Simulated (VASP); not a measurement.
# Mn3Sn: how cutoff and mesh change the moments

How far do the magnetic moments of Mn3Sn depend on cutoff and mesh? The starting structure is a measured crystal structure from the Crystallography Open Database. The reference starts from antiferromagnetic moments, in one pattern that fits into this cell.

Method: Kohn-Sham DFT with plane waves and PAW; PBEsol, in VASP 6.6.1.

## 1. The starting structure

It takes space group P6_3/mmc (No. 194, hexagonal). The conventional cell has a = 5.670 Å, b = 5.670 Å, c = 4.530 Å, α = 90.00°, β = 90.00°, γ = 120.00°. Nearest to Sn lie 12 Mn at 2.79 to 2.84 Å. Nearest to Mn lie 4 Sn at 2.79 to 2.84 Å and 8 Mn at 2.80 to 2.84 Å. Farther neighbours are not listed.

## 2. Reference run

Contents of INCAR:

```
SYSTEM = Mn3Sn
PREC = Accurate
ENCUT = 400
EDIFF = 1E-06
NELM = 150
ISMEAR = 1
SIGMA = 0.1
LREAL = .FALSE.
ALGO = Normal
GGA = PS
NBANDS = 69
ISPIN = 2
MAGMOM = 0 0 4 -4 4 -4 4 -4
LMAXMIX = 4
LORBIT = 11
LWAVE = .FALSE.
LCHARG = .FALSE.
KPAR = 4
```

Contents of POSCAR:

```
Mn3Sn
1.0
    5.6700000000      0.0000000000      0.0000000000
   -2.8350000000      4.9103640395      0.0000000000
    0.0000000000      0.0000000000      4.5300000000
Sn Mn
2 6
Direct
    0.6666666667      0.3333333333      0.7500000000
    0.3333333333      0.6666666667      0.2500000000
    0.6659999999      0.8330000000      0.7500000000
    0.8330000000      0.1670000001      0.2500000000
    0.1670000001      0.3340000001      0.7500000000
    0.3340000001      0.1670000001      0.2500000000
    0.1670000001      0.8330000000      0.7500000000
    0.8330000000      0.6659999999      0.2500000000
```

Contents of KPOINTS:

```
Automatic mesh
0
Gamma
6 6 6
0 0 0
```

Potentials, in the order of the species: Sn_d and Mn_pv (PBE family, release 64).

Run with:

```console
$ mpirun -np 4 vasp_std
```

Log:

```text
[banner, memory and clock lines left out]
running    4 mpi-ranks, on    1 nodes
 distrk:  each k-point on    1 cores,    4 groups
 distr:  one band on    1 cores,    1 groups

 POSCAR found type information on POSCAR SnMn
 POSCAR found :  2 types and       8 ions
|                                                                             |
|               ----> ADVICE to this user running VASP <----                  |
|                                                                             |
|     You enforced a specific xc type in the INCAR file but a different       |
|     [... a line on the potential file left out ...]
|     I HOPE YOU KNOW WHAT YOU ARE DOING!                                     |
|                                                                             |

 LDA part: xc-table for (Slater+PW92), standard interpolation
 POSCAR, INCAR and KPOINTS ok, starting setup
 FFT: planning ... GRIDC
 FFT: planning ... GRID_SOFT
 FFT: planning ... GRID
 WAVECAR not read
 entering main loop
       N       E                     dE             d eps       ncg     rms          rms(c)
DAV:   1     0.129574549730E+04    0.12957E+04   -0.48417E+04  7975   0.198E+03
DAV:   2     0.973802745094E+02   -0.11984E+04   -0.11622E+04  7728   0.613E+02
DAV:   3    -0.607695606791E+02   -0.15815E+03   -0.14848E+03  7807   0.210E+02
DAV:   4    -0.703135498073E+02   -0.95440E+01   -0.93044E+01  9094   0.539E+01
DAV:   5    -0.705811751508E+02   -0.26763E+00   -0.26688E+00  9250   0.985E+00    0.289E+01
DAV:   6    -0.654973275849E+02    0.50838E+01   -0.77164E+01  8408   0.480E+01    0.203E+01
DAV:   7    -0.644911453075E+02    0.10062E+01   -0.11279E+01  8074   0.215E+01    0.660E+00
DAV:   8    -0.644923673957E+02   -0.12221E-02   -0.56757E-01  8829   0.306E+00    0.267E+00
DAV:   9    -0.644468156465E+02    0.45552E-01   -0.13815E-01  8657   0.203E+00    0.966E-01
DAV:  10    -0.644462674965E+02    0.54815E-03   -0.21553E-02  8177   0.908E-01    0.332E-01
DAV:  11    -0.644458888506E+02    0.37865E-03   -0.25768E-03  9449   0.308E-01    0.169E-01
DAV:  12    -0.644460124882E+02   -0.12364E-03   -0.20724E-04  8623   0.822E-02    0.762E-02
DAV:  13    -0.644460013827E+02    0.11106E-04   -0.48273E-05  8451   0.421E-02    0.226E-02
DAV:  14    -0.644460011703E+02    0.21233E-06   -0.89012E-06  7725   0.179E-02
   1 F= -.64446001E+02 E0= -.64447629E+02  d E =0.488305E-02  mag=    -0.0000
```

Wall time 1.8 min (4 MPI ranks of AMD EPYC 7R43, shared host); peak memory 1.4 GiB.

The logs omit lines about the potential files and the build; timing stands in the text.

OUTCAR, selected parts (step 2):

```text
ion  position               nearest neighbor table
   1  0.667  0.333  0.750-   4 2.79   4 2.79   6 2.79   6 2.79   8 2.79   8 2.79   3 2.84   7 2.84
                             5 2.84   5 2.84   7 2.84   3 2.84
   2  0.333  0.667  0.250-   7 2.79   7 2.79   3 2.79   3 2.79   5 2.79   5 2.79   8 2.84   4 2.84
                             6 2.84   6 2.84   4 2.84   8 2.84
   3  0.666  0.833  0.750-   2 2.79   2 2.79   4 2.80   4 2.80   8 2.80   8 2.80   7 2.83   5 2.83
                             1 2.84   1 2.84   5 2.84   7 2.84
   4  0.833  0.167  0.250-   1 2.79   1 2.79   5 2.80   5 2.80   3 2.80   3 2.80   8 2.83   6 2.83
                             2 2.84   2 2.84   6 2.84   8 2.84
   5  0.167  0.334  0.750-   2 2.79   2 2.79   6 2.80   6 2.80   4 2.80   4 2.80   3 2.83   7 2.83
                             1 2.84   1 2.84   7 2.84   3 2.84
   6  0.334  0.167  0.250-   1 2.79   1 2.79   5 2.80   5 2.80   7 2.80   7 2.80   8 2.83   4 2.83
                             2 2.84   2 2.84   4 2.84   8 2.84
   7  0.167  0.833  0.750-   2 2.79   2 2.79   8 2.80   8 2.80   6 2.80   6 2.80   3 2.83   5 2.83
                             1 2.84   1 2.84   5 2.84   3 2.84
   8  0.833  0.666  0.250-   1 2.79   1 2.79   7 2.80   7 2.80   3 2.80   3 2.80   4 2.83   6 2.83
                             2 2.84   2 2.84   6 2.84   4 2.84

  LATTYP: Found a hexagonal cell.
 ALAT       =     5.6700000000
 C/A-ratio  =     0.7989417989

 Subroutine GETGRP returns: Found 24 space group operations
 (whereof 12 operations were pure point group operations)

The static configuration has the point symmetry D_3d.
 The point group associated with its full space group is D_6h.

 Found     28 irreducible k-points:

   k-points           NKPTS =     28   k-points in BZ     NKDIM =     28   number of bands    NBANDS=     69

   dimension x,y,z NGX =    40 NGY =   40 NGZ =   30
   dimension x,y,z NGXF=    80 NGYF=   80 NGZF=   60

   ENCUT  =  400.0 eV  29.40 Ry    5.42 a.u.   9.25  9.25  7.39*2*pi/ulx,y,z

   NELECT =     106.0000    total number of electrons

 k-points in reciprocal lattice and weights: Automatic mesh
   0.00000000  0.00000000  0.00000000       0.005
   0.16666667  0.00000000  0.00000000       0.028
   0.33333333  0.00000000  0.00000000       0.028
   0.50000000  0.00000000  0.00000000       0.014
   0.16666667  0.16666667  0.00000000       0.028
   0.33333333  0.16666667  0.00000000       0.056
   0.33333333  0.33333333  0.00000000       0.009
   0.00000000  0.00000000  0.16666667       0.009
   0.16666667  0.00000000  0.16666667       0.056
[...]
0.33333333  0.16666667  0.50000000       0.056
   0.33333333  0.33333333  0.50000000       0.009

 average (electrostatic) potential at core
       1 -97.5629       2 -97.5629       3 -65.4729       4 -65.4729       5 -65.4729
       6 -65.4729       7 -65.4729       8 -65.4729

 E-fermi :   8.8073

 spin component 1
 k-point     1 :       0.0000    0.0000    0.0000
  band No.  band energies     occupation
    ...
     51       8.4624      1.00001
     52       8.5982      1.00590
     53       8.5982      1.00590
     54       8.7603      0.85348
     55       8.7603      0.85348
     56       9.3682     -0.00000
     57       9.3682     -0.00000
     58      10.2120     -0.00000
     59      10.2120     -0.00000
     60      10.3109     -0.00000
    ...

 k-point     2 :       0.1667    0.0000    0.0000
  band No.  band energies     occupation
    ...
     49       7.8080      1.00000
     50       8.2931      1.00000
     51       8.3702      1.00000
     52       8.6922      1.03453
     53       8.7442      0.93332
     54       8.8362      0.26628
     55       8.8922     -0.00146
     56       9.2490     -0.00000
     57       9.3113     -0.00000
     58      10.1232     -0.00000
    ...

 k-point     3 :       0.3333    0.0000    0.0000
  band No.  band energies     occupation
    ...
     48       7.7712      1.00000
     49       7.9152      1.00000
     50       8.2129      1.00000
     51       8.3517      1.00000
     52       8.6983      1.03215
     53       8.9468     -0.03196
     54       9.0195     -0.00529
     55       9.1654     -0.00000
     56       9.1800     -0.00000
     57       9.2820     -0.00000
    ...

 k-point     4 :       0.5000    0.0000    0.0000
  band No.  band energies     occupation
    ...
     48       7.9138      1.00000
     49       7.9336      1.00000
     50       8.1999      1.00000
     51       8.4062      1.00000
     52       8.6814      1.03528
     53       9.0239     -0.00451
     54       9.0881     -0.00026
     55       9.1429     -0.00001
     56       9.2769     -0.00000
     57       9.3364     -0.00000
    ...

 k-point     5 :       0.1667    0.1667    0.0000
  band No.  band energies     occupation
    ...
     48       7.7638      1.00000
     49       7.9100      1.00000
     50       8.2334      1.00000
     51       8.3407      1.00000
     52       8.7129      1.01833
     53       8.8812      0.02733
     54       8.9686     -0.02248
     55       9.1050     -0.00011
     56       9.1707     -0.00000
     57       9.2378     -0.00000
    ...

 k-point     6 :       0.3333    0.1667    0.0000
  band No.  band energies     occupation
    ...
     48       7.9276      1.00000
     49       8.0072      1.00000
     50       8.2184      1.00000
     51       8.3656      1.00000
     52       8.6931      1.03429
     53       8.9174     -0.03268
     54       9.0336     -0.00312
     55       9.1422     -0.00001
     56       9.2953     -0.00000
     57       9.3282     -0.00000
    ...

  Total      -10.5513802    -10.5513802     -8.8283913      0.0000000      0.0000000      0.0000000
  in kB     -134.0370636   -134.0370636   -112.1494648      0.0000000      0.0000000      0.0000000
  external PRESSURE =    -126.7411974 kB  Pullay stress =       0.0000000 kB

  energy-cutoff  :      400.00
  volume of cell :      126.12
      direct lattice vectors                 reciprocal lattice vectors
     5.670000000  0.000000000  0.000000000     0.176366843  0.101825444  0.000000000
    -2.835000000  4.910364040  0.000000000     0.000000000  0.203650889  0.000000000
     0.000000000  0.000000000  4.530000000     0.000000000  0.000000000  0.220750552

 POSITION                                       TOTAL-FORCE (eV/Angst)
 -----------------------------------------------------------------------------------
      2.83500      1.63679      3.39750         0.000000     -0.000000      0.000000
     -0.00000      3.27358      1.13250         0.000000     -0.000000     -0.000000
      1.41466      4.09033      3.39750         0.285452      0.164806     -0.000000
      4.24966      0.82003      1.13250         0.285452     -0.164806     -0.000000
      0.00000      1.64006      3.39750         0.000000     -0.329612     -0.000000
      1.42034      0.82003      1.13250        -0.285452     -0.164806      0.000000
     -1.41466      4.09033      3.39750        -0.285452      0.164806      0.000000
      2.83500      3.27030      1.13250         0.000000      0.329612      0.000000
 -----------------------------------------------------------------------------------
    total drift:                               -0.000001     -0.000000      0.000000

  FREE ENERGIE OF THE ION-ELECTRON SYSTEM (eV)
  ---------------------------------------------------
  free  energy   TOTEN  =       -64.4460011703 eV

  energy  without entropy=      -64.4508842230  energy(sigma->0) =      -64.44762885

 total charge
# of ion       s       p       d       tot
------------------------------------------
    1        1.090   1.365  10.043  12.498
    2        1.090   1.365  10.043  12.498
    3        0.295   6.228   5.048  11.570
    4        0.295   6.228   5.048  11.570
    5        0.295   6.228   5.048  11.570
    6        0.295   6.228   5.048  11.570
    7        0.295   6.228   5.048  11.570
    8        0.295   6.228   5.048  11.570
--------------------------------------------------
tot          3.948  40.099  50.371  94.418

 magnetization (x)
# of ion       s       p       d       tot
------------------------------------------
    1        0.010  -0.021   0.003  -0.008
    2       -0.010   0.021  -0.003   0.008
    3        0.018   0.021   2.897   2.936
    4       -0.018  -0.021  -2.897  -2.936
    5        0.018   0.021   2.897   2.936
    6       -0.018  -0.021  -2.897  -2.936
    7        0.018   0.021   2.897   2.936
    8       -0.018  -0.021  -2.897  -2.936
--------------------------------------------------
tot          0.000   0.000   0.000   0.000

[... 1 further part left out ...]
```

The PAW data sets were made with PBE, which is usual practice but a small mismatch for other functionals. At this level the cell is under a tension of 12.7 GPa, so at these settings it is away from equilibrium.

Reference: the moments inside the Mn spheres have a mean size of 2.94 μB, and the cell carries 0.00 μB, with no gap.

## 3. Run with a 3×3×4 mesh

Against step 2 the input has a 3×3×4 mesh.

INCAR is that of step 2.

POSCAR is that of step 2.

Contents of KPOINTS:

```
Automatic mesh
0
Gamma
3 3 4
0 0 0
```

Run with:

```console
$ mpirun -np 4 vasp_std
```

Log:

```text
[banner, memory and clock lines left out]
running    4 mpi-ranks, on    1 nodes
[...]
[... a notice as in an earlier step ...]

 LDA part: xc-table for (Slater+PW92), standard interpolation
 POSCAR, INCAR and KPOINTS ok, starting setup
[...]
entering main loop
       N       E                     dE             d eps       ncg     rms          rms(c)
DAV:   1     0.130525302471E+04    0.13053E+04   -0.48417E+04  2561   0.198E+03
DAV:   2     0.101839295619E+03   -0.12034E+04   -0.11657E+04  2484   0.611E+02
DAV:   3    -0.601454811876E+02   -0.16198E+03   -0.15168E+03  2489   0.212E+02
DAV:   4    -0.702972708767E+02   -0.10152E+02   -0.98358E+01  2934   0.548E+01
[...]
DAV:  12    -0.645102601785E+02   -0.11506E-03   -0.17404E-04  2876   0.767E-02    0.686E-02
DAV:  13    -0.645102497596E+02    0.10419E-04   -0.45021E-05  2655   0.406E-02    0.183E-02
DAV:  14    -0.645102501738E+02   -0.41420E-06   -0.79017E-06  2382   0.176E-02
   1 F= -.64510250E+02 E0= -.64514616E+02  d E =0.130964E-01  mag=    -0.0000
```

Elapsed: 57 s, on 4 MPI ranks; peak memory 1 GiB.

OUTCAR, selected parts (step 3):

```text
  Total      -10.9132096    -10.9132096     -8.7988140      0.0000000     -0.0000000      0.0000000
  in kB     -138.6334801   -138.6334801   -111.7737368      0.0000000     -0.0000000      0.0000000
  external PRESSURE =    -129.6802323 kB  Pullay stress =       0.0000000 kB

 POSITION                                       TOTAL-FORCE (eV/Angst)
 -----------------------------------------------------------------------------------
      2.83500      1.63679      3.39750         0.000000     -0.000000      0.000000
     -0.00000      3.27358      1.13250         0.000000     -0.000000      0.000000
      1.41466      4.09033      3.39750         0.314353      0.181492      0.000000
      4.24966      0.82003      1.13250         0.314353     -0.181492      0.000000
      0.00000      1.64006      3.39750         0.000000     -0.362983      0.000000
      1.42034      0.82003      1.13250        -0.314353     -0.181492     -0.000000
     -1.41466      4.09033      3.39750        -0.314353      0.181492     -0.000000
      2.83500      3.27030      1.13250        -0.000000      0.362983     -0.000000
 -----------------------------------------------------------------------------------
    total drift:                               -0.000001     -0.000000      0.000000

  FREE ENERGIE OF THE ION-ELECTRON SYSTEM (eV)
  ---------------------------------------------------
  free  energy   TOTEN  =       -64.5102501738 eV

  energy  without entropy=      -64.5233466172  energy(sigma->0) =      -64.51461565

 magnetization (x)
# of ion       s       p       d       tot
------------------------------------------
    1        0.010  -0.020   0.003  -0.006
    2       -0.010   0.020  -0.003   0.006
    3        0.018   0.020   2.886   2.925
    4       -0.018  -0.020  -2.886  -2.925
    5        0.018   0.020   2.886   2.925
    6       -0.018  -0.020  -2.886  -2.925
    7        0.018   0.020   2.886   2.925
    8       -0.018  -0.020  -2.886  -2.925
--------------------------------------------------
tot          0.000   0.000  -0.000  -0.000

[... 1 part as in an earlier step ...]

[... 2 further parts left out ...]
[key lines of the parts left out:]
E-fermi :   8.8422
```

A 3×3×4 mesh: the moments inside the Mn spheres have a mean size of 2.93 μB, and the cell carries 0.00 μB, with no gap.

## 4. Run with an 8×8×8 mesh

Against step 2 the input has an 8×8×8 mesh.

INCAR is that of step 3.

POSCAR is that of step 3.

Contents of KPOINTS:

```
Automatic mesh
0
Gamma
8 8 8
0 0 0
```

Run with:

```console
$ mpirun -np 4 vasp_std
```

Log:

```text
[... set-up lines as in an earlier step ...]
 entering main loop
       N       E                     dE             d eps       ncg     rms          rms(c)
DAV:   1     0.129028723692E+04    0.12903E+04   -0.48514E+04 14191   0.198E+03
DAV:   2     0.968792645519E+02   -0.11934E+04   -0.11574E+04 13800   0.609E+02
DAV:   3    -0.607789315586E+02   -0.15766E+03   -0.14795E+03 13881   0.210E+02
DAV:   4    -0.703072404041E+02   -0.95283E+01   -0.92717E+01 16328   0.538E+01
[...]
DAV:  12    -0.644449341877E+02   -0.12800E-03   -0.19561E-04 15289   0.807E-02    0.732E-02
DAV:  13    -0.644449227778E+02    0.11410E-04   -0.46368E-05 14905   0.420E-02    0.213E-02
DAV:  14    -0.644449231308E+02   -0.35295E-06   -0.86298E-06 13877   0.179E-02
   1 F= -.64444923E+02 E0= -.64446432E+02  d E =0.452782E-02  mag=    -0.0000
```

Run time: 3.9 min. Hardware: 4 MPI ranks; peak memory 1.9 GiB; 16 min of CPU time.

(Part 1 of 2 ends here.)

[Lines on the potential files, build, host, timing and source positions are cut from VASP's logs without a mark.]

[Logs are printed without paths, hosts, clocks, repeated set-up lines and the standing remarks that a program may print on its own settings, such as how far it seeks lower states.]

[Hosts, paths, dates, database ids (printed as entryN), source tags and the programs' standing remarks are cut or masked in the printed files.]
